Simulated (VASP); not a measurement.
# Quasiparticle energies of Bi2Te3 (Tellurobismuthite) in VASP, part 3 of 4

Aim: the quasiparticle gap of Bi2Te3 (Tellurobismuthite), and what it costs to get it. The cell has space group R-3m. The start is a cell from a database of measured crystal structures.

VASP 6.6.1, plane waves and PAW; the level of theory is named at each step.

So far, gap on the k-mesh (eV): step 4 (empty bands) 0.209.

## 5. evGW0

This step: evGW0 on LDA; plane waves and PAW (Bi_d_GW, Te_GW) (VASP 6.6.1).

The lowest NBANDSGW levels in G are updated for four passes while W stays fixed, so the result depends less on the starting levels.

INCAR

```
SYSTEM = Bi2Te3
PREC = Accurate
ENCUT = 300
ISMEAR = 0
SIGMA = 0.01
LREAL = .FALSE.
GGA = CA
NBANDS = 512
ALGO = EVGW0
NELMGW = 4
ENCUTGW = 120
NOMEGA = 48
PRECFOCK = Fast
NBANDSGW = 40
LWAVE = .FALSE.
LCHARG = .FALSE.
```

POSCAR

```
Bi2Te3
1.0
    2.1930000000      1.2661291403     10.1656666667
   -2.1930000000      1.2661291403     10.1656666667
    0.0000000000     -2.5322582807     10.1656666667
Bi Te
2 3
Direct
    0.3994481051      0.3994481051      0.3994481051
    0.6005518949      0.6005518949      0.6005518949
    0.0000000000      0.0000000000      0.0000000000
    0.2107772995      0.2107772995      0.2107772995
    0.7892227005      0.7892227005      0.7892227005
```

KPOINTS

```
Automatic mesh
0
Gamma
4 4 4
0 0 0
```

Potentials, in the order of the species: Bi_d_GW and Te_GW (LDA family, release 64).

Run with:

```sh
> mpirun -np 8 vasp_std
```

The program printed:

```text
[banner, memory and clock lines left out]
running    8 mpi-ranks, on    1 nodes
 distrk:  each k-point on    8 cores,    1 groups
 distr:  one band on    1 cores,    8 groups

 POSCAR found type information on POSCAR BiTe
 POSCAR found :  2 types and       5 ions
 [... a notice as in an earlier step ...]

|                                                                             |
|           W    W    AA    RRRRR   N    N  II  N    N   GGGG   !!!           |
|           W    W   A  A   R    R  NN   N  II  NN   N  G    G  !!!           |
|           W    W  A    A  R    R  N N  N  II  N N  N  G       !!!           |
|           W WW W  AAAAAA  RRRRR   N  N N  II  N  N N  G  GGG   !            |
|           WW  WW  A    A  R   R   N   NN  II  N   NN  G    G                |
|           W    W  A    A  R    R  N    N  II  N    N   GGGG   !!!           |
|                                                                             |
|     The default for ENCUTGWSOFT is different in this version of VASP.       |
|     please manually set ENCUTGWSOFT =120 in the INCAR file.                 |
|                                                                             |

 LDA part: xc-table for (Slater(with rela. corr.)+CA(PZ))
 , standard interpolation
 found WAVECAR, reading the header
 POSCAR, INCAR and KPOINTS ok, starting setup
 FFT: planning ... GRIDC
 FFT: planning ... GRID_SOFT
 FFT: planning ... GRID
 reading WAVECAR
 the WAVECAR file was read successfully
 initial charge from wavefunction
 available memory per node:     32.78 GB, setting MAXMEM to     33564

 The Fermi energy was updated, please check that it is located mid-gap
 values below the HOMO (VB) or above the LUMO (CB) will cause erroneous energies
 E-fermi :   4.7064

 calculate exact exchange contribution
 the WAVEDER file was read successfully
|                                                                             |
|           W    W    AA    RRRRR   N    N  II  N    N   GGGG   !!!           |
|           W    W   A  A   R    R  NN   N  II  NN   N  G    G  !!!           |
|           W    W  A    A  R    R  N N  N  II  N N  N  G       !!!           |
|           W WW W  AAAAAA  RRRRR   N  N N  II  N  N N  G  GGG   !            |
|           WW  WW  A    A  R   R   N   NN  II  N   NN  G    G                |
|           W    W  A    A  R    R  N    N  II  N    N   GGGG   !!!           |
|                                                                             |
|     Automatic setting of frequency mesh for GW failed. Frequency mesh       |
|     properly not suitable for determining QP energies. Consider             |
|     increasing number of kpoints.                                           |
|                                                                             |

energies w=
    0.000    0.000    2.170    0.000    4.332    0.000    6.478    0.000
    8.602    0.000   10.698    0.000   12.762    0.000   14.791    0.000
   16.785    0.000   18.743    0.000   20.667    0.000   22.560    0.000
   24.425    0.000   26.266    0.000   28.088    0.000   29.897    0.000
   31.698    0.000   33.497    0.000   35.302    0.000   37.120    0.000
   38.957    0.000   40.824    0.000   42.729    0.000   44.681    0.000
   46.694    0.000   48.778    0.000   50.949    0.000   53.223    0.000
   55.619    0.000   58.160    0.000   60.872    0.000   63.786    0.000
   66.941    0.000   70.383    0.000   74.170    0.000   78.375    0.000
   83.088    0.000   88.429    0.000   94.551    0.000  101.662    0.000
  110.044    0.000  120.094    0.000  132.384    0.000  147.773    0.000
  167.609    0.000  194.136    0.000  231.382    0.000  287.374    0.000
 responsefunction array rank=     520
 LDA part: xc-table for (Slater(with rela. corr.)+CA(PZ))
 , standard interpolation

 min. memory requirement per mpi rank    643.7 MB, per node   5149.7 MB

 allocating   6 responsefunctions rank=   520
 shmem allocating  48 responsefunctions rank=   520
 response function shared by NCSHMEM nodes    1
 Doing            6  frequencies on each core in blocks of           48
NQ=   1    0.0000    0.0000    0.0000,
|.........|.........|.........|.........|.........|.........|.........|.........
 performed       2149000 updates of chi_q(r,r)
 total number of BLAS operations       4386.20 Gflops
NQ=   2    0.2500    0.0000    0.0000,
|.........|.........|.........|.........|.........|.........|.........|.........
 performed       5814000 updates of chi_q(r,r)
 total number of BLAS operations      11805.25 Gflops
NQ=   3    0.5000    0.0000    0.0000,
|.........|.........|.........|.........|.........|.........|.........|.........
 performed       8578000 updates of chi_q(r,r)
 total number of BLAS operations      17784.96 Gflops
NQ=   4    0.2500    0.2500    0.0000,
|.........|.........|.........|.........|.........|.........|.........|.........
 performed      12243000 updates of chi_q(r,r)
 total number of BLAS operations      25057.25 Gflops
NQ=   5    0.5000    0.2500    0.0000,
|.........|.........|.........|.........|.........|.........|.........|.........
 performed      16481000 updates of chi_q(r,r)
 total number of BLAS operations      33842.89 Gflops
NQ=   6   -0.2500    0.2500    0.0000,
|.........|.........|.........|.........|.........|.........|.........|.........
 performed      20105000 updates of chi_q(r,r)
 total number of BLAS operations      41503.40 Gflops
NQ=   7    0.5000    0.5000    0.0000,
|.........|.........|.........|.........|.........|.........|.........|.........
 performed      22869000 updates of chi_q(r,r)
 total number of BLAS operations      47255.33 Gflops
NQ=   8    0.2500    0.2500    0.2500,
|.........|.........|.........|.........|.........|.........|.........|.........
 performed      25428000 updates of chi_q(r,r)
 total number of BLAS operations      52211.81 Gflops
NQ=   9    0.5000    0.2500    0.2500,
|.........|.........|.........|.........|.........|.........|.........|.........
 performed      29093000 updates of chi_q(r,r)
 total number of BLAS operations      59542.63 Gflops
NQ=  10   -0.2500    0.2500    0.2500,
|.........|.........|.........|.........|.........|.........|.........|.........
 performed      32758000 updates of chi_q(r,r)
 total number of BLAS operations      67139.73 Gflops
NQ=  11    0.5000    0.5000    0.2500,
|.........|.........|.........|.........|.........|.........|.........|.........
 performed      36423000 updates of chi_q(r,r)
 total number of BLAS operations      74588.31 Gflops
NQ=  12   -0.2500    0.5000    0.2500,
|.........|.........|.........|.........|.........|.........|.........|.........
 performed      40416000 updates of chi_q(r,r)
[...]
total number of BLAS operations      41503.40 Gflops
NQ=   7    0.5000    0.5000    0.0000,
|.........|.........|.........|.........|.........|.........|.........|.........
 performed      22869000 updates of chi_q(r,r)
 total number of BLAS operations      47255.33 Gflops
NQ=   8    0.2500    0.2500    0.2500,
|.........|.........|.........|.........|.........|.........|.........|.........
 performed      25428000 updates of chi_q(r,r)
 total number of BLAS operations      52211.81 Gflops
NQ=   9    0.5000    0.2500    0.2500,
|.........|.........|.........|.........|.........|.........|.........|.........
 performed      29093000 updates of chi_q(r,r)
 total number of BLAS operations      59542.63 Gflops
NQ=  10   -0.2500    0.2500    0.2500,
|.........|.........|.........|.........|.........|.........|.........|.........
 performed      32758000 updates of chi_q(r,r)
 total number of BLAS operations      67139.73 Gflops
NQ=  11    0.5000    0.5000    0.2500,
|.........|.........|.........|.........|.........|.........|.........|.........
 performed      36423000 updates of chi_q(r,r)
 total number of BLAS operations      74588.31 Gflops
NQ=  12   -0.2500    0.5000    0.2500,
|.........|.........|.........|.........|.........|.........|.........|.........
 performed      40416000 updates of chi_q(r,r)
 total number of BLAS operations      82962.42 Gflops
NQ=  13    0.5000    0.5000    0.5000,
|.........|.........|.........|.........|.........|.........|.........|.........
 performed      42565000 updates of chi_q(r,r)
 total number of BLAS operations      87024.78 Gflops
 resolving degeneracies of screened two electron integrals

 calculate QP shifts <psi_nk| G(iteration)W_0 |psi_nk>: iteration 2
 allocating   6 responsefunctions rank=   520
 shmem allocating  48 responsefunctions rank=   520
 response function shared by NCSHMEM nodes    1
 Doing            6  frequencies on each core in blocks of           48
NQ=   1    0.0000    0.0000    0.0000,
|.........|.........|.........|.........|.........|.........|.........|.........
 performed       2149000 updates of chi_q(r,r)
 total number of BLAS operations       4386.20 Gflops
NQ=   2    0.2500    0.0000    0.0000,
|.........|.........|.........|.........|.........|.........|.........|.........
 performed       5814000 updates of chi_q(r,r)
 total number of BLAS operations      11805.25 Gflops
NQ=   3    0.5000    0.0000    0.0000,
|.........|.........|.........|.........|.........|.........|.........|.........
 performed       8578000 updates of chi_q(r,r)
 total number of BLAS operations      17784.96 Gflops
NQ=   4    0.2500    0.2500    0.0000,
|.........|.........|.........|.........|.........|.........|.........|.........
 performed      12243000 updates of chi_q(r,r)
 total number of BLAS operations      25057.25 Gflops
NQ=   5    0.5000    0.2500    0.0000,
|.........|.........|.........|.........|.........|.........|.........|.........
 performed      16481000 updates of chi_q(r,r)
 total number of BLAS operations      33842.89 Gflops
NQ=   6   -0.2500    0.2500    0.0000,
|.........|.........|.........|.........|.........|.........|.........|.........
 performed      20105000 updates of chi_q(r,r)
 total number of BLAS operations      41503.40 Gflops
NQ=   7    0.5000    0.5000    0.0000,
|.........|.........|.........|.........|.........|.........|.........|.........
 performed      22869000 updates of chi_q(r,r)
 total number of BLAS operations      47255.33 Gflops
NQ=   8    0.2500    0.2500    0.2500,
|.........|.........|.........|.........|.........|.........|.........|.........
 performed      25428000 updates of chi_q(r,r)
 total number of BLAS operations      52211.81 Gflops
NQ=   9    0.5000    0.2500    0.2500,
|.........|.........|.........|.........|.........|.........|.........|.........
 performed      29093000 updates of chi_q(r,r)
 total number of BLAS operations      59542.63 Gflops
NQ=  10   -0.2500    0.2500    0.2500,
|.........|.........|.........|.........|.........|.........|.........|.........
 performed      32758000 updates of chi_q(r,r)
 total number of BLAS operations      67139.73 Gflops
NQ=  11    0.5000    0.5000    0.2500,
|.........|.........|.........|.........|.........|.........|.........|.........
 performed      36423000 updates of chi_q(r,r)
 total number of BLAS operations      74588.31 Gflops
NQ=  12   -0.2500    0.5000    0.2500,
|.........|.........|.........|.........|.........|.........|.........|.........
 performed      40416000 updates of chi_q(r,r)
 total number of BLAS operations      82962.42 Gflops
NQ=  13    0.5000    0.5000    0.5000,
|.........|.........|.........|.........|.........|.........|.........|.........
 performed      42565000 updates of chi_q(r,r)
 total number of BLAS operations      87024.78 Gflops
 resolving degeneracies of screened two electron integrals

 calculate QP shifts <psi_nk| G(iteration)W_0 |psi_nk>: iteration 3
 allocating   6 responsefunctions rank=   520
 shmem allocating  48 responsefunctions rank=   520
 response function shared by NCSHMEM nodes    1
 Doing            6  frequencies on each core in blocks of           48
NQ=   1    0.0000    0.0000    0.0000,
|.........|.........|.........|.........|.........|.........|.........|.........
 performed       2149000 updates of chi_q(r,r)
 total number of BLAS operations       4386.20 Gflops
NQ=   2    0.2500    0.0000    0.0000,
|.........|.........|.........|.........|.........|.........|.........|.........
 performed       5814000 updates of chi_q(r,r)
 total number of BLAS operations      11805.25 Gflops
NQ=   3    0.5000    0.0000    0.0000,
|.........|.........|.........|.........|.........|.........|.........|.........
 performed       8578000 updates of chi_q(r,r)
 total number of BLAS operations      17784.96 Gflops
NQ=   4    0.2500    0.2500    0.0000,
|.........|.........|.........|.........|.........|.........|.........|.........
 performed      12243000 updates of chi_q(r,r)
 total number of BLAS operations      25057.25 Gflops
NQ=   5    0.5000    0.2500    0.0000,
|.........|.........|.........|.........|.........|.........|.........|.........
 performed      16481000 updates of chi_q(r,r)
 total number of BLAS operations      33842.89 Gflops
NQ=   6   -0.2500    0.2500    0.0000,
|.........|.........|.........|.........|.........|.........|.........|.........
 performed      20105000 updates of chi_q(r,r)
 total number of BLAS operations      41503.40 Gflops
NQ=   7    0.5000    0.5000    0.0000,
|.........|.........|.........|.........|.........|.........|.........|.........
 performed      22869000 updates of chi_q(r,r)
 total number of BLAS operations      47255.33 Gflops
NQ=   8    0.2500    0.2500    0.2500,
|.........|.........|.........|.........|.........|.........|.........|.........
 performed      25428000 updates of chi_q(r,r)
 total number of BLAS operations      52211.81 Gflops
NQ=   9    0.5000    0.2500    0.2500,
|.........|.........|.........|.........|.........|.........|.........|.........
 performed      29093000 updates of chi_q(r,r)
 total number of BLAS operations      59542.63 Gflops
NQ=  10   -0.2500    0.2500    0.2500,
|.........|.........|.........|.........|.........|.........|.........|.........
 performed      32758000 updates of chi_q(r,r)
 total number of BLAS operations      67139.73 Gflops
NQ=  11    0.5000    0.5000    0.2500,
|.........|.........|.........|.........|.........|.........|.........|.........
 performed      36423000 updates of chi_q(r,r)
 total number of BLAS operations      74588.31 Gflops
NQ=  12   -0.2500    0.5000    0.2500,
|.........|.........|.........|.........|.........|.........|.........|.........
 performed      40416000 updates of chi_q(r,r)
 total number of BLAS operations      82962.42 Gflops
NQ=  13    0.5000    0.5000    0.5000,
|.........|.........|.........|.........|.........|.........|.........|.........
 performed      42565000 updates of chi_q(r,r)
 total number of BLAS operations      87024.78 Gflops
 resolving degeneracies of screened two electron integrals

 calculate QP shifts <psi_nk| G(iteration)W_0 |psi_nk>: iteration 4
 entering main loop
```

Wall time 84 min (8 MPI ranks of Intel Xeon 6975P-C (Granite Rapids), shared host); peak memory 5.5 GiB; 11 h of CPU time.

## A fault in the set-up: too few frequencies

The log of the run of step 5 holds a warning that should have been acted on:

```text
 -----------------------------------------------------------------------------
|                                                                             |
|           W    W    AA    RRRRR   N    N  II  N    N   GGGG   !!!           |
|           W    W   A  A   R    R  NN   N  II  NN   N  G    G  !!!           |
|           W    W  A    A  R    R  N N  N  II  N N  N  G       !!!           |
|           W WW W  AAAAAA  RRRRR   N  N N  II  N  N N  G  GGG   !            |
|           WW  WW  A    A  R   R   N   NN  II  N   NN  G    G                |
|           W    W  A    A  R    R  N    N  II  N    N   GGGG   !!!           |
|                                                                             |
|     Automatic setting of frequency mesh for GW failed. Frequency mesh       |
|     properly not suitable for determining QP energies. Consider             |
|     increasing number of kpoints.                                           |
|                                                                             |
 -----------------------------------------------------------------------------
```

NOMEGA = 48 has to cover frequencies up to 287 eV, and near 10 eV its points are 2.10 eV apart. Its first step, 2.17 eV, is too large beside a starting gap of 0.21 eV. The warning suggests more k points, but the grid itself can be refined on the same mesh. A coarse grid also brings a wide broadening, because the default CSHIFT goes as OMEGAMAX/NOMEGA, and that shifts the quasiparticle levels.

The cure is more frequencies, with the end of the grid's dense part (OMEGAMAX) set by hand. CSHIFT is fixed as well, or the broadening would change with every grid. After a fresh ground state and empty bands, the GW step runs with these changes:

```diff
-NOMEGA = 48
+NOMEGA = 384
+MAXMEM = 1400
+OMEGAMAX = 30
+CSHIFT = 0.2
```

MAXMEM only caps each rank's memory. Started by `mpirun -np 32 vasp_std`, it gives these band edges in OUTCAR:

```text
 k-point   1 :       0.0000    0.0000    0.0000
  band No. old QP-enery  QP-energies   sigma(KS)   T+V_ion+V_H  V^pw_x(r,r')   Z            occupation Imag(sigma)
    ...
     26       4.5521       4.5522     -11.1991      15.7513     -11.1286       0.7467       2.0000       0.0207
     27       5.0705       5.0708     -10.2444      15.3154      -7.4743       0.7639       0.0000      -0.0247
```

The series that tests it:

| run | NOMEGA | OMEGAMAX (eV) | CSHIFT (eV) | spacing near 10 eV (eV) | grid warning | gap (eV) | wall time |
| --- | --- | --- | --- | --- | --- | --- | --- |
| first run | 48 | default | default | 2.10 | yes | 1.040 | 84 min |
| the same again | 48 | default | default | 2.10 | yes | 1.039 | 2.2 h |
| test | 192 | 30 | 0.4 | 0.12 | yes | 0.536 | 1.7 h |
| test | 192 | 30 | 0.2 | 0.12 | yes | 0.522 | 1.7 h |
| rerun | 384 | 30 | 0.2 | 0.07 | no | 0.519 | 1.9 h |

Doubling the grid from 192 to 384 points moves the gap by 3 meV, and the warning is gone. Halving the broadening from 0.4 to 0.2 eV moves it by 14 meV. That leaves about 0.02 eV of doubt from the frequency integration. The first run was on 8 MPI ranks of Intel Xeon 6975P-C (Granite Rapids), shared host. The new runs used another build of VASP 6.6.1, on 32 MPI ranks of AMD EPYC (Zen 3) in a virtual machine, shared host.

The quasiparticle gap on this mesh is 0.52 eV, not 1.04 eV: the first grid put it 0.52 eV (101 %) too high. The GW correction to the starting gap is +0.31 eV in place of +0.83 eV. Any other number above that rests on the quasiparticle levels is still that of the coarse grid. Convergence in the bands, the response cutoff and the k mesh is a separate matter, which this test doesn't settle.

(Part 3 of 4 ends here.)

[Lines on the potential files, build, host, timing and source positions are cut from VASP's logs without a mark.]

[Logs are printed without paths, hosts, clocks, repeated set-up lines and the standing remarks that a program may print on its own settings, such as how far it seeks lower states.]

[Hosts, paths, dates, database ids (printed as entryN), source tags and the programs' standing remarks are cut or masked in the printed files.]

[Pressures printed for these runs are not shown converged in the cutoff: they can be off by several GPa and have the wrong sign.]

[In band tables of VASP the shares of atoms and orbitals are scaled to a sum of 1 inside the atoms' spheres.]
